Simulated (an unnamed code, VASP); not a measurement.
# What PBE and G₀W₀@PBE cost for CdBr2

The system is a crystal of composition CdBr2. A run at the G₀W₀@PBE level (3 atoms, 4×4×4 k mesh) took 16 s in the unnamed code, on one NVIDIA H100 GPU and 2 threads of an AMD EPYC 7R13 (Zen 3).

Cell: 3 atoms, space group Fm-3m, edges of 4.908 Å, angles of 60°, 27.86 Å³ per atom. Single points, computed with the unnamed code. Settings: no spin polarisation.

| Method | Basis | k mesh | Gap (eV) | Pressure (GPa) | Wall time | Hardware | Notes |
| --- | --- | --- | --- | --- | --- | --- | --- |
| PBE | PAW, 420 eV | 6×6×6 | 0.31 | 1.2 | 1.9 s | 2 threads, Arm Neoverse V2 | also forces, stress and bands on a path |
| PBEsol | PAW, 420 eV | 4×4×4 | 0.18 | −1.5 | 0.54 s | 4 threads, Arm Neoverse V1 | also forces and stress |
| r²SCAN | PAW, 500 eV | 6×6×6 | 0.93 | 0.0 | 3.2 s | 2 threads, Arm Neoverse V2 | also forces, stress, bands on a path and fields on a grid |
| HF | PAW, 420 eV | 4×4×4 | 8.36 | 4.5 | 46 s | 2 threads, Arm Neoverse V2 | also forces, stress and bands on a path |
| HSE06 | PAW, 420 eV | 4×4×4 | 1.41 | 0.1 | 8.4 s | 4 threads, Arm Neoverse V1 | also forces and stress |
| PBE0 | PAW, 420 eV | 4×4×4 | 2.07 | −0.1 | 33 s | 2 threads, Arm Neoverse V2 | also forces, stress and bands on a path |
| G₀W₀@HSE06 | PAW, 420 eV | 4×4×4 | 2.09 | – | 29 s | 1 × NVIDIA H100 + 2 threads, AMD EPYC 7R13 (Zen 3) | 458 empty bands; screening to 180 eV; contour deformation |
| G₀W₀@PBE | PAW, 420 eV | 4×4×4 | 1.34 | – | 16 s | 1 × NVIDIA H100 + 2 threads, AMD EPYC 7R13 (Zen 3) | 889 empty bands; screening to 260 eV; contour deformation |
| G₀W₀@PBE0 | PAW, 420 eV | 4×4×4 | 2.32 | – | 35 s | 1 × NVIDIA H100 + 2 threads, AMD EPYC 7R13 (Zen 3) | 458 empty bands; screening to 180 eV; contour deformation |

No ratio to PBE is drawn for the higher levels, since the runs differ in hardware or settings. From PBEsol to HSE06 the gap goes from 0.18 to 1.41 eV. The 2.09 eV of G₀W₀@HSE06 is a quasiparticle gap; its starting point has 1.41 eV.

The cell is the same as above. Single points, run with VASP 6.6.1. Settings: a 4×4×4 k mesh; no spin polarisation.

| Method | Basis | Gap (eV) | Pressure (GPa) | Notes |
| --- | --- | --- | --- | --- |
| PBE | PAW (Br, Cd), 500 eV | 0.29 | 1.4 | also fields on a grid |
| r²SCAN | PAW (Br, Cd), 550 eV | 0.90 | 0.1 | also fields on a grid |
| HF | PAW (Br, Cd), 400 eV | 8.31 | 3.9 |  |
| PBE0 | PAW (Br, Cd), 400 eV | 2.07 | −0.3 |  |
| G₀W₀@PBE | PAW (Br_GW, Cd_GW), 500 eV | 1.21 | – | 262 bands; screening to 120 eV; PRECFOCK = Fast |

The 1.21 eV of G₀W₀@PBE is a quasiparticle gap; its starting point has 0.30 eV. r²SCAN, HF and PBE0 include a first step with PBE.

The starting cell is the same as above. Relaxation of cell and atoms, run with the unnamed code. Settings: plane waves to 420 eV with PAW; a 4×4×4 k mesh; no spin polarisation. HSE06 took 36 s on 2 threads of an Arm Neoverse V2. Result: relaxed volume 27.91 Å³/atom, gap 1.40 eV.

Starting cell: 3 atoms, space group Fm-3m, edges of 4.957 Å, angles of 60°, 28.70 Å³ per atom. Relaxations of cell and atoms, computed with VASP 6.6.1. Settings: a 6×6×6 k mesh; no spin polarisation.

| Method | Basis | Relaxed volume (Å³/atom) | Gap (eV) |
| --- | --- | --- | --- |
| LDA | PAW (Br, Cd), 500 eV | 26.00 | 0.18 |
| r²SCAN | PAW (Br, Cd), 550 eV | 27.93 | 0.90 |

r²SCAN includes a first relaxation with PBE.

Each step of the r²SCAN (VASP, relaxation) run was launched with `mpirun -np 1 vasp_std > vasp.out`.

Each time is the wall time of a single run on a host shared with other jobs, which makes it rough. Other jobs may have used the GPU too. The times of the unnamed code are those of a development build of December 2026. Gaps are read on the k mesh, which can miss the band edges. The results hold for the settings shown, and need not be converged.

Refining the calculation:

There is a warning in the output of one of the VASP runs behind these results (CdBr2, GW on PBE, 4×4×4 mesh):

```
Automatic setting of frequency mesh for GW failed. Frequency mesh
properly not suitable for determining QP energies. Consider
increasing number of kpoints.
```

The frequency grid, with NOMEGA = 48 and OMEGAMAX left to VASP, is too coarse for a Kohn–Sham gap of 0.30 eV. The warning speaks of k-points, but it appears when OMEGAMAX/NOMEGA is more than about half the Kohn–Sham gap, and a denser frequency grid ends it on the same k mesh.

The run was repeated with these lines in the INCAR, and nothing else changed:

```
NOMEGA = 224
OMEGAMAX = 30
```

The warning no longer appears. A third run, with NOMEGA = 336, tests whether that is enough.

|  | first run | second run | third run |
| --- | --- | --- | --- |
| quasiparticle gap (eV) | 1.21 | 1.22 | 1.21 |
| least direct quasiparticle gap (eV) | 2.15 | 2.15 | 2.14 |

Here the coarse grid did little harm: the three values of the gap lie within 0.01 eV, and those of the direct gap within 0.01 eV. That could only be known by checking. The k mesh, the bands and the response cutoff are unchanged, so this says nothing about their convergence.

All runs used VASP 6.6.1, the later ones in a build with local bug fixes that don't change this comparison.

One of the unnamed-code runs was started with:

```sh
dft run input.yaml --threads 2 --pin off --max-ram 2211MiB --backend cpu --events-out ev --progress --plain --runs-dir out
```
